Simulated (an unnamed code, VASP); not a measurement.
# TePtSe: VASP beside the unnamed code, part 2 of 2

One calculation is typed for both programs; each brings its own data sets. How far apart do they land? The cell is taken from a series of runs on this material, whose earlier steps may have relaxed, scaled, displaced or heated it; both programs get it as it stands.

VASP 6.6.1 and the unnamed code.

So far: The structure; the unnamed code: zone-centre phonons, PBEsol.

## (3) VASP: zone-centre phonons, PBEsol

Level of this step: PBEsol; plane waves and PAW (Pt, Se, Te) (VASP).

The same cell, functional and mesh now go to VASP, with its own data sets.

Lines of VASP's logs that name or quote its potential files are left out.

File INCAR:

```
SYSTEM = TePtSe
PREC = Accurate
ENCUT = 500
EDIFF = 1E-08
NELM = 120
ISMEAR = 0
SIGMA = 0.01
LREAL = .FALSE.
ALGO = Normal
GGA = PS
NBANDS = 17
LASPH = .TRUE.
LORBIT = 11
LWAVE = .FALSE.
LCHARG = .FALSE.
ISIF = 2
LDIPOL = .TRUE.
IDIPOL = 3
DIPOL = 0.5 0.5 0.332
LVHAR = .TRUE.
IBRION = 8
GGA_COMPAT = .FALSE.
EFERMI = MIDGAP
NELMDL = -8
KPAR = 2
```

File POSCAR:

```
TePtSe
1.0
    3.9558025127      0.0000000000      0.0000000000
   -1.9779012564      3.4258254683      0.0000000000
    0.0000000000      0.0000000000     30.0000000000
Pt Se Te
1 1 1
Direct
    0.0000000000      0.0000000000      0.3334139380
    0.3333333333      0.6666666667      0.3740062700
    0.6666666667      0.3333333333      0.2892464586
```

File KPOINTS:

```
Automatic mesh
0
Gamma
9 9 1
0 0 0
```

The projector-augmented-wave data sets are Pt, Se and Te (PBE family, release 64).

On the command line:

```console
> mpirun -np 2 vasp_std
```

Numbers of over 12 decimals in the logs are rounded to 6 here.

The program printed:

```text
[banner, memory and clock lines left out]
running    2 mpi-ranks, on    1 nodes
 distrk:  each k-point on    1 cores,    2 groups
 distr:  one band on    1 cores,    1 groups

 POSCAR found type information on POSCAR PtSeTe
 POSCAR found :  3 types and       3 ions
|                                                                             |
|               ----> ADVICE to this user running VASP <----                  |
|                                                                             |
|     You enforced a specific xc type in the INCAR file but a different       |
|     [... a line on the potential file left out ...]
|     I HOPE YOU KNOW WHAT YOU ARE DOING!                                     |
|                                                                             |

 LDA part: xc-table for (Slater+PW92), standard interpolation
 POSCAR, INCAR and KPOINTS ok, starting setup
 FFT: planning ... GRIDC
 FFT: planning ... GRID_SOFT
 FFT: planning ... GRID
 WAVECAR not read
 entering main loop
       N       E                     dE             d eps       ncg     rms          rms(c)
DAV:   1     0.165007043194E+03    0.16501E+03   -0.64365E+03   408   0.861E+02
DAV:   2     0.525608282953E+01   -0.15975E+03   -0.15192E+03   642   0.149E+02
DAV:   3    -0.156352132436E+02   -0.20891E+02   -0.20411E+02   522   0.671E+01
DAV:   4    -0.160113791071E+02   -0.37617E+00   -0.37533E+00   531   0.109E+01
DAV:   5    -0.160202694273E+02   -0.88903E-02   -0.88897E-02   670   0.161E+00
DAV:   6    -0.160203117512E+02   -0.42324E-04   -0.42323E-04   559   0.109E-01
DAV:   7    -0.160203134181E+02   -0.16669E-05   -0.16669E-05   677   0.180E-02
DAV:   8    -0.160203134305E+02   -0.12453E-07   -0.12164E-07   550   0.155E-03    0.119E+01
DAV:   9    -0.154430195607E+02    0.57729E+00   -0.44832E+00   561   0.183E+01    0.748E+00
DAV:  10    -0.152976147135E+02    0.14540E+00   -0.13444E+00   514   0.105E+01    0.299E+00
DAV:  11    -0.152401415891E+02    0.57473E-01   -0.12496E-01   553   0.312E+00    0.705E-01
DAV:  12    -0.152354707193E+02    0.46709E-02   -0.31024E-02   581   0.139E+00    0.237E-01
DAV:  13    -0.152355592552E+02   -0.88536E-04   -0.18453E-03   578   0.296E-01    0.146E-01
DAV:  14    -0.152357000138E+02   -0.14076E-03   -0.47827E-04   533   0.154E-01    0.675E-02
[...]
DAV:  24    -0.152357627628E+02   -0.14009E-05   -0.14133E-08   463   0.406E-04    0.224E-04
DAV:  25    -0.152357639760E+02   -0.12132E-05   -0.25331E-08   439   0.346E-04    0.164E-04
DAV:  26    -0.152357643909E+02   -0.41493E-06   -0.43191E-09   441   0.270E-04    0.647E-05
DAV:  27    -0.152357646988E+02   -0.30784E-06   -0.24153E-09   433   0.142E-04    0.602E-05
DAV:  28    -0.152357648354E+02   -0.13664E-06   -0.69546E-10   420   0.114E-04    0.424E-05
DAV:  29    -0.152357648791E+02   -0.43712E-07    0.35928E-10   412   0.450E-05    0.131E-05
DAV:  30    -0.152357649149E+02   -0.35754E-07    0.31696E-10   400   0.367E-05    0.157E-05
DAV:  31    -0.152357649206E+02   -0.57589E-08    0.55447E-10   449   0.158E-05
   1 F= -.15235765E+02 E0= -.15235765E+02  d E =0.000000E+00
 Linear response reoptimize wavefunctions to high precision
DAV:   1    -0.152357649227E+02   -0.20975E-08    0.58312E-10   384   0.114E-05
DAV:   2    -0.152357649226E+02    0.11005E-09    0.57586E-10   455   0.248E-06
DAV:   3    -0.152357649228E+02   -0.14006E-09    0.58629E-10   424   0.987E-07
 Linear response DOF=           6
 Linear response progress:
  Degree of freedom:   1/  6
       N       E                     dE             d eps       ncg     rms          rms(c)
RMM:   1    -0.255514096717E+00   -0.25551E+00   -0.25609E-01  2587   0.330E+00
RMM:   2    -0.249589796076E+00    0.59243E-02   -0.73884E-03  2128   0.511E-01    0.193E-01
RMM:   3    -0.249432300789E+00    0.15750E-03   -0.39576E-04  2103   0.122E-01    0.117E-01
RMM:   4    -0.249857926635E+00   -0.42563E-03   -0.63739E-04  2224   0.137E-01    0.201E-02
RMM:   5    -0.249817482047E+00    0.40445E-04   -0.39795E-05  2224   0.390E-02    0.917E-03
[...]
RMM:  13    -0.249787491168E+00    0.31488E-09   -0.15126E-09  2590   0.173E-05    0.264E-06
 first order change of Fermi-energy  -0.35916E-03
 force on displaced ion       1 direction 1 : -12.167  -0.000   0.001
 Linear response progress:
  Degree of freedom:   2/  6
       N       E                     dE             d eps       ncg     rms          rms(c)
RMM:   1    -0.307555714029E+00   -0.30756E+00   -0.40297E-01   871   0.343E+00
RMM:   2    -0.283252556273E+00    0.24303E-01   -0.16557E-02   722   0.714E-01    0.390E-01
RMM:   3    -0.275988052588E+00    0.72645E-02   -0.34594E-02   732   0.688E-01    0.263E-01
RMM:   4    -0.272866064769E+00    0.31220E-02   -0.31346E-03   690   0.235E-01    0.908E-02
RMM:   5    -0.273172632225E+00   -0.30657E-03   -0.49201E-04   716   0.104E-01    0.363E-02
RMM:   6    -0.273301315622E+00   -0.12868E-03   -0.18641E-05   727   0.251E-02    0.216E-02
RMM:   7    -0.273455717440E+00   -0.15440E-03   -0.19811E-05   729   0.200E-02    0.561E-03
RMM:   8    -0.273464458722E+00   -0.87413E-05   -0.15824E-06   737   0.566E-03    0.430E-03
RMM:   9    -0.273486100062E+00   -0.21641E-04   -0.12722E-06   721   0.422E-03    0.221E-03
RMM:  10    -0.273528516789E+00   -0.42417E-04   -0.25600E-06   731   0.508E-03    0.121E-03
[...]
RMM:   1    -0.779056968924E-01   -0.77906E-01    0.66768E-02  3334   0.147E+00
RMM:   2    -0.770520628668E-01    0.85363E-03   -0.25609E-03  2215   0.258E-01    0.102E-01
RMM:   3    -0.770086707352E-01    0.43392E-04   -0.11785E-04  2274   0.553E-02    0.575E-02
RMM:   4    -0.770106228467E-01   -0.19521E-05   -0.31702E-05  2383   0.338E-02    0.622E-03
RMM:   5    -0.770051233320E-01    0.54995E-05   -0.85727E-07  2478   0.625E-03    0.220E-03
RMM:   6    -0.770006327238E-01    0.44906E-05   -0.20827E-07  2504   0.221E-03    0.393E-04
RMM:   7    -0.770010467534E-01   -0.41403E-06   -0.57723E-08  2533   0.598E-04    0.152E-04
RMM:   8    -0.770012942084E-01   -0.24745E-06   -0.35330E-08  2534   0.236E-04    0.665E-05
RMM:   9    -0.770013388264E-01   -0.44618E-07   -0.15044E-08  2519   0.993E-05    0.322E-05
RMM:  10    -0.770013378684E-01    0.95799E-09   -0.87347E-09  2396   0.731E-05    0.748E-06
 first order change of Fermi-energy   0.21998E-03
 force on displaced ion       2 direction 1 :  -6.072  -0.000   0.001
 Linear response progress:
  Degree of freedom:   4/  6
       N       E                     dE             d eps       ncg     rms          rms(c)
RMM:   1    -0.109837486592E+00   -0.10984E+00    0.49357E-02  1049   0.142E+00
RMM:   2    -0.106548642942E+00    0.32888E-02   -0.33365E-03   724   0.309E-01    0.235E-01
RMM:   3    -0.104378073308E+00    0.21706E-02   -0.12008E-02   741   0.381E-01    0.186E-01
[... 14 lines left out ...]
RMM:  18    -0.103323243861E+00    0.46083E-06    0.57510E-08   770   0.542E-05    0.547E-06
RMM:  19    -0.103323047411E+00    0.19645E-06    0.56678E-08   752   0.360E-05    0.358E-06
RMM:  20    -0.103323056010E+00   -0.85994E-08    0.15800E-08   684   0.163E-05    0.114E-06
 first order change of Fermi-energy  -0.74703E+00
 force on displaced ion       2 direction 3 :  -0.000   0.000  -8.487
 Linear response progress:
  Degree of freedom:   5/  6
       N       E                     dE             d eps       ncg     rms          rms(c)
RMM:   1    -0.419880944575E-01   -0.41988E-01    0.35444E-02  3444   0.105E+00
RMM:   2    -0.415380405413E-01    0.45005E-03   -0.19876E-03  2347   0.224E-01    0.922E-02
RMM:   3    -0.414694936682E-01    0.68547E-04   -0.97047E-05  2259   0.563E-02    0.600E-02
RMM:   4    -0.414069421077E-01    0.62552E-04   -0.27421E-05  2378   0.306E-02    0.914E-03
RMM:   5    -0.413977682592E-01    0.91738E-05   -0.12047E-06  2468   0.671E-03    0.448E-03
RMM:   6    -0.413923116086E-01    0.54567E-05   -0.16461E-07  2490   0.261E-03    0.153E-03
RMM:   7    -0.413919371975E-01    0.37441E-06   -0.26795E-08  2524   0.714E-04    0.667E-04
RMM:   8    -0.413918485477E-01    0.88650E-07    0.23874E-08  2539   0.267E-04    0.213E-04
RMM:   9    -0.413918423253E-01    0.62224E-08   -0.13640E-08  2530   0.999E-05    0.783E-05
 first order change of Fermi-energy   0.23030E-03
 force on displaced ion       3 direction 1 :  -8.101  -0.000  -0.001
 Linear response progress:
  Degree of freedom:   6/  6
       N       E                     dE             d eps       ncg     rms          rms(c)
RMM:   1    -0.756159926797E-01   -0.75616E-01    0.23159E-02  1094   0.110E+00
RMM:   2    -0.722259198219E-01    0.33901E-02   -0.25276E-03   727   0.293E-01    0.215E-01
RMM:   3    -0.698652110112E-01    0.23607E-02   -0.11973E-02   748   0.383E-01    0.178E-01
[... 3 lines left out ...]
RMM:   7    -0.686130437001E-01   -0.72236E-04   -0.24336E-06   738   0.730E-03    0.611E-03
RMM:   8    -0.686613556431E-01   -0.48312E-04   -0.11460E-06   733   0.459E-03    0.317E-03
RMM:   9    -0.686880786538E-01   -0.26723E-04   -0.77235E-07   742   0.368E-03    0.156E-03
RMM:  10    -0.687367036013E-01   -0.48625E-04   -0.12290E-06   728   0.334E-03    0.810E-04
RMM:  11    -0.687561274170E-01   -0.19424E-04   -0.63747E-07   751   0.206E-03    0.299E-04
RMM:  12    -0.687634227576E-01   -0.72953E-05   -0.20858E-07   748   0.791E-04    0.205E-04
RMM:  13    -0.687662941550E-01   -0.28714E-05   -0.25535E-06   776   0.104E-03    0.113E-04
RMM:  14    -0.687653581020E-01    0.93605E-06   -0.40948E-07   780   0.365E-04    0.634E-05
[...]
RMM:  19    -0.687628430396E-01    0.32423E-06    0.33043E-08   774   0.427E-05    0.656E-06
RMM:  20    -0.687628214070E-01    0.21633E-07    0.24273E-08   735   0.171E-05    0.342E-06
RMM:  21    -0.687627982546E-01    0.23152E-07    0.26070E-08   683   0.131E-05    0.168E-06
RMM:  22    -0.687628623312E-01   -0.64077E-07    0.21062E-08   680   0.107E-05    0.135E-06
RMM:  23    -0.687629145895E-01   -0.52258E-07    0.39199E-09   666   0.862E-06    0.175E-06
RMM:  24    -0.687629430727E-01   -0.28483E-07   -0.58437E-10   608   0.743E-06    0.452E-07
RMM:  25    -0.687629568514E-01   -0.13779E-07    0.27451E-09   617   0.729E-06    0.466E-07
RMM:  26    -0.687629663124E-01   -0.94610E-08    0.73397E-10   599   0.705E-06    0.185E-07
 first order change of Fermi-energy   0.58774E-01
 force on displaced ion       3 direction 3 :   0.000   0.000  -9.639
 Linear response finished
```

Parts of OUTCAR (step 3):

```text
ion  position               nearest neighbor table
   1  0.000  0.000  0.333-   2 2.59   2 2.59   2 2.59   3 2.64   3 2.64   3 2.64
   2  0.333  0.667  0.374-   1 2.59   1 2.59   1 2.59
   3  0.667  0.333  0.289-   1 2.64   1 2.64   1 2.64

  LATTYP: Found a hexagonal cell.
 ALAT       =     3.9558025127
 C/A-ratio  =     7.5837961839

 Subroutine GETGRP returns: Found  6 space group operations
 (whereof  6 operations were pure point group operations)

The static configuration has the point symmetry C_3v.

 Found     12 irreducible k-points:

   k-points           NKPTS =     12   k-points in BZ     NKDIM =     12   number of bands    NBANDS=     17

   dimension x,y,z NGX =    30 NGY =   30 NGZ =  224
   dimension x,y,z NGXF=    60 NGYF=   60 NGZF=  448

   ENCUT  =  500.0 eV  36.75 Ry    6.06 a.u.   7.21  7.21 54.70*2*pi/ulx,y,z

   NELECT =      22.0000    total number of electrons

 k-points in reciprocal lattice and weights: Automatic mesh
   0.00000000  0.00000000  0.00000000       0.012
   0.11111111  0.00000000  0.00000000       0.074
   0.22222222  0.00000000  0.00000000       0.074
   0.33333333  0.00000000  0.00000000       0.074
   0.44444444  0.00000000  0.00000000       0.074
   0.11111111  0.11111111  0.00000000       0.074
   0.22222222  0.11111111  0.00000000       0.148
   0.33333333  0.11111111  0.00000000       0.148
   0.44444444  0.11111111  0.00000000       0.074
   0.22222222  0.22222222  0.00000000       0.074
   0.33333333  0.22222222  0.00000000       0.148
   0.33333333  0.33333333  0.00000000       0.025

 dipolmoment           0.000000      0.000000      0.055791 electrons x Angstroem

 average (electrostatic) potential at core
       1 -77.3351       2 -61.3164       3 -97.5418

  Total       -2.0440592     -2.0440592     -0.0124483      0.0000000     -0.0000000     -0.0000000
  in kB       -8.0553230     -8.0553230     -0.0490569      0.0000000     -0.0000000     -0.0000000
  external PRESSURE =      -5.3865676 kB  Pullay stress =       0.0000000 kB

  energy-cutoff  :      500.00
  volume of cell :      406.56
      direct lattice vectors                 reciprocal lattice vectors
     3.955802513  0.000000000  0.000000000     0.252793206  0.145950226  0.000000000
    -1.977901256  3.425825468  0.000000000     0.000000000  0.291900451  0.000000000
     0.000000000  0.000000000 30.000000000     0.000000000  0.000000000  0.033333333

 POSITION                                       TOTAL-FORCE (eV/Angst)
 -----------------------------------------------------------------------------------
      0.00000      0.00000     10.00242         0.000000     -0.000000     -0.003405
     -0.00000      2.28388     11.22019        -0.000000      0.000000      0.002384
      1.97790      1.14194      8.67739         0.000000     -0.000000      0.001022
 -----------------------------------------------------------------------------------
    total drift:                               -0.000000     -0.000000     -0.000273

 Eigenvectors and eigenvalues of the dynamical matrix
 ----------------------------------------------------

   1 f  =    6.074635 THz    38.168057 2PiTHz  202.628011 cm-1    25.122660 meV
             X         Y         Z           dx          dy          dz
      0.000000  0.000000 10.002418     0.000000   -0.000000   -0.652811
     -0.000000  2.283884 11.220188    -0.000000    0.000000    0.708749
      1.977901  1.141942  8.677394    -0.000000    0.000000    0.267419

   2 f  =    5.462927 THz    34.324582 2PiTHz  182.223624 cm-1    22.592840 meV
             X         Y         Z           dx          dy          dz
      0.000000  0.000000 10.002418    -0.658874    0.263496   -0.000000
     -0.000000  2.283884 11.220188     0.502131   -0.200812    0.000000
      1.977901  1.141942  8.677394     0.419365   -0.167712    0.000000

   3 f  =    5.462927 THz    34.324582 2PiTHz  182.223624 cm-1    22.592840 meV
             X         Y         Z           dx          dy          dz
      0.000000  0.000000 10.002418     0.263496    0.658874   -0.000000
     -0.000000  2.283884 11.220188    -0.200812   -0.502131    0.000000
      1.977901  1.141942  8.677394    -0.167712   -0.419365    0.000000

   4 f  =    5.048924 THz    31.723324 2PiTHz  168.413972 cm-1    20.880662 meV
             X         Y         Z           dx          dy          dz
      0.000000  0.000000 10.002418    -0.000000    0.000000    0.275305
     -0.000000  2.283884 11.220188     0.000000   -0.000000    0.550855
      1.977901  1.141942  8.677394    -0.000000    0.000000   -0.787887

   5 f  =    4.439581 THz    27.894713 2PiTHz  148.088496 cm-1    18.360625 meV
             X         Y         Z           dx          dy          dz
      0.000000  0.000000 10.002418    -0.096996    0.038791    0.000000
     -0.000000  2.283884 11.220188    -0.663584    0.265381    0.000000
      1.977901  1.141942  8.677394     0.642155   -0.256811   -0.000000

   6 f  =    4.439581 THz    27.894713 2PiTHz  148.088496 cm-1    18.360625 meV
             X         Y         Z           dx          dy          dz
      0.000000  0.000000 10.002418    -0.038791   -0.096996   -0.000000
     -0.000000  2.283884 11.220188    -0.265381   -0.663584   -0.000000
      1.977901  1.141942  8.677394     0.256811    0.642155   -0.000000

   7 f/i=    0.001183 THz     0.007436 2PiTHz    0.039476 cm-1     0.004894 meV
             X         Y         Z           dx          dy          dz
      0.000000  0.000000 10.002418    -0.184995    0.671803   -0.000000
     -0.000000  2.283884 11.220188    -0.117767    0.427667   -0.000000
      1.977901  1.141942  8.677394    -0.149640    0.543413   -0.000000

   8 f/i=    0.001183 THz     0.007436 2PiTHz    0.039476 cm-1     0.004894 meV
             X         Y         Z           dx          dy          dz
      0.000000  0.000000 10.002418     0.671803    0.184995   -0.000000
     -0.000000  2.283884 11.220188     0.427667    0.117767   -0.000000
      1.977901  1.141942  8.677394     0.543413    0.149640   -0.000000

   9 f/i=    0.072995 THz     0.458640 2PiTHz    2.434844 cm-1     0.301882 meV
             X         Y         Z           dx          dy          dz
      0.000000  0.000000 10.002418    -0.000000   -0.000000   -0.705723
     -0.000000  2.283884 11.220188    -0.000000   -0.000000   -0.440720
      1.977901  1.141942  8.677394    -0.000000   -0.000000   -0.554726

 ELASTIC MODULI CONTR FROM IONIC RELAXATION (kBar)
 Direction    XX          YY          ZZ          XY          YZ          ZX
 --------------------------------------------------------------------------------
 XX        -127.0151    -77.8902   -118.4036      0.0000     49.9650     -0.0000
 YY         -77.8902   -127.0151   -118.4036      0.0000    -49.9650      0.0000
 ZZ        -118.4036   -118.4036   -137.6053      0.0000      0.0000      0.0000
 XY           0.0000      0.0000      0.0000    -24.5625      0.0000     46.0019
 YZ          49.9650    -49.9650      0.0000      0.0000   -108.6092      0.0000
 ZX          -0.0000      0.0000      0.0000     46.0019      0.0000    -91.6984
 --------------------------------------------------------------------------------

 vacuum level on the upper side and lower side of the slab         2.372         1.627
```

The gap is read on the k-mesh alone, so it is an upper bound where the band edges lie off the mesh. Energies printed during the response cycles are not total energies of the cell. The PAW data sets were made with PBE, which is usual practice but a small mismatch for other functionals.

## (4) Side by side

Known differences besides the potentials themselves: fixed occupations in the unnamed code, narrow Gaussian smearing in VASP; the unnamed code cuts the interaction across the vacuum, VASP repeats the sheet with a dipole correction (LDIPOL); the data sets hold 50 valence electrons in the unnamed code (on its PAW soft_1 files) and 22 in VASP; the cutoff is 420 eV in the unnamed code and 500 eV in VASP; the unnamed code makes its cores anew for this functional, VASP keeps those of its PBE data sets. Total energies have different zeros and are not compared.

The two programs side by side:

```
                  quantity  unnamed  VASP  difference
optical mode 1 to 2 (cm⁻¹)   147.9  148.1     -0.11 %
     optical mode 3 (cm⁻¹)   168.2  168.4     -0.14 %
optical mode 4 to 5 (cm⁻¹)   181.8  182.2     -0.26 %
     optical mode 6 (cm⁻¹)   201.9  202.6     -0.34 %
```

Modes are paired by rising frequency, not by their patterns, so a pair may set unlike modes beside each other; they are those without the splitting of longitudinal modes. Where the cell holds vacuum, a pressure given here is an average over it and none of the material.

## (5) Outcome

| Item | Value |
| --- | --- |
| r.m.s. difference of the optical zone-centre modes, each program's sorted by frequency (zone-centre phonons, PBEsol) | 0.42 cm⁻¹ |

The r.m.s. difference of the optical zone-centre modes, each program's sorted by frequency is 0.42 cm⁻¹ (zone-centre phonons, PBEsol). The data sets hold unlike numbers of valence electrons (50 in the unnamed code and 22 in VASP), so part of the differences may come from the potentials. Such differences can come from data sets, numerical settings and the points named under the comparisons, not from the functional's error against experiment.

## A check: the dipole correction in a response run

The input of VASP's phonon run in step 3 combines linear response (IBRION = 8) with the dipole correction (LDIPOL). VASP doesn't warn of that, but in this version the combination can spoil the modes that move atoms along the normal.

The rerun leaves the dipole correction out. Changes to INCAR:

```diff
-LDIPOL = .TRUE.
-IDIPOL = 3
-DIPOL = 0.5 0.5 0.332
-LVHAR = .TRUE.
-KPAR = 2
+KPAR = 4
```

KPAR shares the k points among the ranks. The runs side by side:

| run | LDIPOL |
| --- | --- |
| first run | on |
| rerun | off |
| finite displacements | on |

The modes in cm⁻¹, with imaginary ones negative and each column sorted, so that a row need not be the same vibration throughout:

| no. | first run | rerun | finite displacements | unnamed code, unchanged |
| --- | --- | --- | --- | --- |
| 1 | -2.4 | 0.0 | 0.0 | 0.0 |
| 2 | 0.0 | 0.0 | 0.0 | 0.0 |
| 3 | 0.0 | 0.0 | 0.0 | 0.0 |
| 4 | 148.1 | 148.1 | 148.1 | 147.9 |
| 5 | 148.1 | 148.1 | 148.1 | 147.9 |
| 6 | 168.4 | 168.6 | 168.6 | 168.2 |
| 7 | 182.2 | 182.2 | 182.2 | 181.8 |
| 8 | 182.2 | 182.2 | 182.2 | 181.8 |
| 9 | 202.6 | 202.3 | 202.3 | 201.9 |

Finite displacements (IBRION = 6) are an independent check, and do work with the dipole correction. Row by row, the rerun and that check differ by at most 0.1 cm⁻¹. Differences are taken before rounding. The first run was on 2 MPI ranks of AMD EPYC 9R45 (Zen 5), shared host. The new runs used another build of VASP 6.6.1, on 4 MPI ranks of AMD EPYC (Zen 3) in a virtual machine, shared host.

Row by row, the first run and the rerun differ by at most 2.4 cm⁻¹. Row by row, the rerun and the unnamed code differ by at most 0.5 cm⁻¹. The other numbers above are still those of the first settings.

[Lines on the potential files, build, host, timing and source positions are cut from VASP's logs without a mark.]

[Logs are printed without paths, hosts, clocks, repeated set-up lines and the standing remarks that a program may print on its own settings, such as how far it seeks lower states.]

[Hosts, paths, dates, database ids (printed as entryN), source tags and the programs' standing remarks are cut or masked in the printed files.]

[VASP runs that did not converge can be left out without a line of their own.]
